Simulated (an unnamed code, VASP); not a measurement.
# C (Diamond): VASP beside the unnamed code, part 2 of 2

Aim: how closely do two programs agree when they are given the same cell, functional and k mesh? The cell is taken from a series of VASP runs on this material, whose earlier steps may have relaxed, scaled or displaced it; both programs get it as it stands. Valence electrons are named where the data sets of a main pair hold unlike numbers.

VASP 6.6.1 and the unnamed code.

So far. Step 4 (Side by side): The walks stopped with -0.02 GPa left in the unnamed code and 0.01 GPa in VASP; each walk ends within a tolerance, so the volume difference is uncertain by about these residues over the bulk modulus, most in soft cells.

## (5) the unnamed code: relaxation of cell and atoms, HSE06

Level of this step: the unnamed code beside VASP: Kohn-Sham DFT, plane waves, HSE06 (unnamed code).

The relaxed volume is the usual yardstick between codes: in a stiff, nearly cubic crystal its relative difference is about their pressure difference at one cell divided by the bulk modulus. Its start cell is another than that of the pair before, and may be another structure of the material.

The cell is taken from a series of VASP runs on this material, whose earlier steps may have relaxed, scaled or displaced it; both programs get it as it stands.

input.yaml reads:

```yaml
crystal:
  lattice:
    - [0.0, 1.7735490896, 1.7735490896]
    - [1.7735490896, 0.0, 1.7735490896]
    - [1.7735490896, 1.7735490896, 0.0]
  atoms:
    - { symbol: C, position: [0.75, 0.75, 0.75] }
    - { symbol: C, position: [0.5, 0.5, 0.5] }
hamiltonian:
  xc: { exchange: pbe, correlation: pbe, exx: { coeff: 0.25, omega: 0.2 } }
  pseudopotentials: { kind: paw }
kpoints:
  mp_grid: { grid: [7, 7, 7] }
scf:
  occupations: { method: gaussian, width: 0.03 }
relax:
  f_tol: 0.01
  max_steps: 60
  cell: { stress_tol: 0.05 }
output:
  forces: true
  stress: true
  write_density: true
  write_potential: true
  elf: true
  volumetric_format: npy
```

On the command line:

```bash
dft run input.yaml --threads 4 --pin off --max-ram 9216MiB --backend cpu --events-out ev --progress --plain --runs-dir out
```

Numbers of over 12 decimals in the logs are rounded to 6 here.

Log:

```text
[...]
Crystal: 2 atoms, lattice volume = 11.157 Å³
Basis set: ecut = 420 eV, 229 PW (Γ), exchange–correlation on 36×36×36 points (8 copies of the dense FFT grid, shifted against one another)
Bands: 8, of which v1, the nominal top of the filled ones, is band 4 counted from 1 (3 counted from 0)
Symmetry: 48 space group operations
[...]
k-points: 20 of 343
[...]
guard bands above this table: 2 of the run's 8 bands. The solve was not asked for them (output.publish_guard_bands: true or output.eigenvalues: true publishes all)
--- Relaxed structure (3 steps of the walk, 3 accepted, 1 SCFs on fresh bases) ---
[...]
cell:  # Å, volume = 11.1413 Å³
    - [0, 1.772700, 1.772700]
    - [1.772700, 0, 1.772700]
    - [1.772700, 1.772700, 0]
  atoms:
    - { symbol: C, position: [0.75, 0.75, 0.75] }
    - { symbol: C, position: [0.5, 0.5, 0.5] }
[key lines of the parts left out:]
Free energy (F): -501.769190 eV
Fermi energy:    15.746635 eV
P = ⅓ Tr σ = -0.0226 GPa (-0.226 kbar)
```

The job ended after 7.1 s (4 threads of Intel Xeon at 2.60GHz (Ice Lake), shared host; peak memory 0.55 GiB).

## (6) VASP: relaxation of cell and atoms, HSE06

The same cell, functional, mesh and smearing now go to VASP, with its own data sets.

The run reads the wave functions of an earlier VASP run, which isn't shown here.

INCAR reads:

```
SYSTEM = C
PREC = Accurate
ENCUT = 520
EDIFF = 1E-06
NELM = 100
ISMEAR = 0
SIGMA = 0.03
LREAL = .FALSE.
ALGO = Normal
LHFCALC = .TRUE.
AEXX = 0.25
GGA = PE
HFSCREEN = 0.2
LASPH = .TRUE.
NBANDS = 10
PRECFOCK = Fast
LORBIT = 11
LWAVE = .FALSE.
LCHARG = .FALSE.
KPAR = 4
IBRION = 2
NSW = 50
ISIF = 3
EDIFFG = -0.006
```

POSCAR reads:

```
C
1.0
    0.0000000000      1.7735490896      1.7735490896
    1.7735490896      0.0000000000      1.7735490896
    1.7735490896      1.7735490896      0.0000000000
C
2
Direct
    0.7500000000      0.7500000000      0.7500000000
    0.5000000000      0.5000000000      0.5000000000
```

KPOINTS reads:

```
Automatic mesh
0
Gamma
7 7 7
0 0 0
```

PAW data sets: C (PBE family, release 64).

On the command line:

```bash
mpirun -np 4 vasp_std
```

Log:

```text
[banner, memory and clock lines left out]
running    4 mpi-ranks, on    1 nodes
[...]
LDA part: xc-table for (Slater+PW92), standard interpolation
 found WAVECAR, reading the header
 POSCAR, INCAR and KPOINTS ok, starting setup
[...]
reading WAVECAR
 the WAVECAR file was read successfully
 initial charge from wavefunction
 entering main loop
       N       E                     dE             d eps       ncg     rms          rms(c)
DAV:   1    -0.210880246620E+02   -0.21088E+02   -0.30337E-01   418   0.435E+00    0.644E-01
DAV:   2    -0.210901377276E+02   -0.21131E-02   -0.40288E-03   442   0.543E-01    0.407E-01
DAV:   3    -0.210898485258E+02    0.28920E-03   -0.66048E-05   450   0.835E-02    0.233E-01
DAV:   4    -0.210897381953E+02    0.11033E-03   -0.20326E-05   426   0.457E-02    0.133E-01
DAV:   5    -0.210897016009E+02    0.36594E-04   -0.88826E-06   410   0.292E-02    0.764E-02
DAV:   6    -0.210896896863E+02    0.11915E-04   -0.33953E-06   408   0.180E-02    0.432E-02
[...]
DAV:   9    -0.210896848855E+02    0.27469E-06   -0.14732E-07   206   0.399E-03
   1 F= -.21089685E+02 E0= -.21089685E+02  d E =-.210897E+02
[...]
N       E                     dE             d eps       ncg     rms          rms(c)
DAV:   1    -0.210896849000E+02    0.26027E-06   -0.51338E-04   420   0.207E-01    0.172E-02
DAV:   2    -0.210896828026E+02    0.20973E-05   -0.30959E-06   432   0.171E-02    0.119E-02
DAV:   3    -0.210896800912E+02    0.27115E-05   -0.14174E-06   310   0.905E-03    0.607E-03
DAV:   4    -0.210896793477E+02    0.74345E-06   -0.64576E-07   232   0.637E-03
   2 F= -.21089679E+02 E0= -.21089679E+02  d E =0.553781E-05
 trial-energy change:    0.000006  1 .order    0.000003   -0.000028    0.000034
 step:   0.4514(harm=  0.4514)  dis= 0.00000  next Energy=   -21.089691 (dE=-0.624E-05)
[...]
N       E                     dE             d eps       ncg     rms          rms(c)
DAV:   1    -0.210896907082E+02   -0.10617E-04   -0.16376E-04   420   0.116E-01    0.978E-03
DAV:   2    -0.210896909820E+02   -0.27387E-06   -0.11115E-06   382   0.979E-03
   3 F= -.21089691E+02 E0= -.21089691E+02  d E =-.609650E-05
[...]
reached required accuracy - stopping structural energy minimisation
```

From OUTCAR (step 6):

```text
  Total       -0.0066715     -0.0066715     -0.0066715      0.0000000     -0.0000000     -0.0000000
  in kB       -0.9574107     -0.9574107     -0.9574107      0.0000000     -0.0000000     -0.0000000
  external PRESSURE =      -0.9574107 kB  Pullay stress =       0.0000000 kB

 POSITION                                       TOTAL-FORCE (eV/Angst)
 -----------------------------------------------------------------------------------
      2.66089      2.66089      2.66089         0.000000     -0.000000     -0.000000
      1.77393      1.77393      1.77393        -0.000000      0.000000      0.000000
 -----------------------------------------------------------------------------------
    total drift:                                0.000000     -0.000000      0.000000

  FREE ENERGIE OF THE ION-ELECTRON SYSTEM (eV)
  ---------------------------------------------------
  free  energy   TOTEN  =       -21.0896909820 eV

  energy  without entropy=      -21.0896909820  energy(sigma->0) =      -21.08969098

[... 1 part as in an earlier step ...]

[... 3 further parts left out ...]
[key lines of the parts left out:]
E-fermi :   9.6174
```

The PAW data sets were made with PBE, which is usual practice but a small mismatch for other functionals.

## (7) Differences

What differs besides the data sets and the points named for the pairs above, as far as they apply: exact exchange at q = 0 is treated differently, which shows on coarse meshes; VASP keeps PBE cores, the unnamed code makes them for the functional; VASP takes a coarser grid for exact exchange (PRECFOCK = Fast). Total energies have different zeros and are not compared.

Compared:

| quantity | unnamed code | VASP | difference |
| --- | --- | --- | --- |
| volume (Å³) | 11.14 | 11.16 | -0.21 % |
| edge a after relaxation, in the typed setting (Å) | 2.507 | 2.509 | -0.07 % |

The walks stopped with -0.02 GPa left in the unnamed code and -0.10 GPa in VASP; each walk ends within a tolerance, so the volume difference is uncertain by about these residues over the bulk modulus, most in soft cells.

## (8) What came out

```yaml
difference_in_volume_relaxation_of_cell_and_atoms_pbe: -0.15 %
difference_in_volume_relaxation_of_cell_and_atoms_hse06: -0.21 %
```

The difference in volume is -0.21 % (relaxation of cell and atoms, HSE06), within the 1.2 % picked in this series as the mark of a large difference, as far as the stopping tolerances let one tell. How closely two codes agree says nothing of how well the functional describes the real material.

[Lines on the potential files, build, host, timing and source positions are cut from VASP's logs without a mark.]

[Logs are printed without paths, hosts, clocks, repeated set-up lines and the standing remarks that a program may print on its own settings, such as how far it seeks lower states.]

[Hosts, paths, dates, database ids (printed as entryN), source tags and the programs' standing remarks are cut or masked in the printed files.]

[VASP runs that did not converge can be left out without a line of their own.]
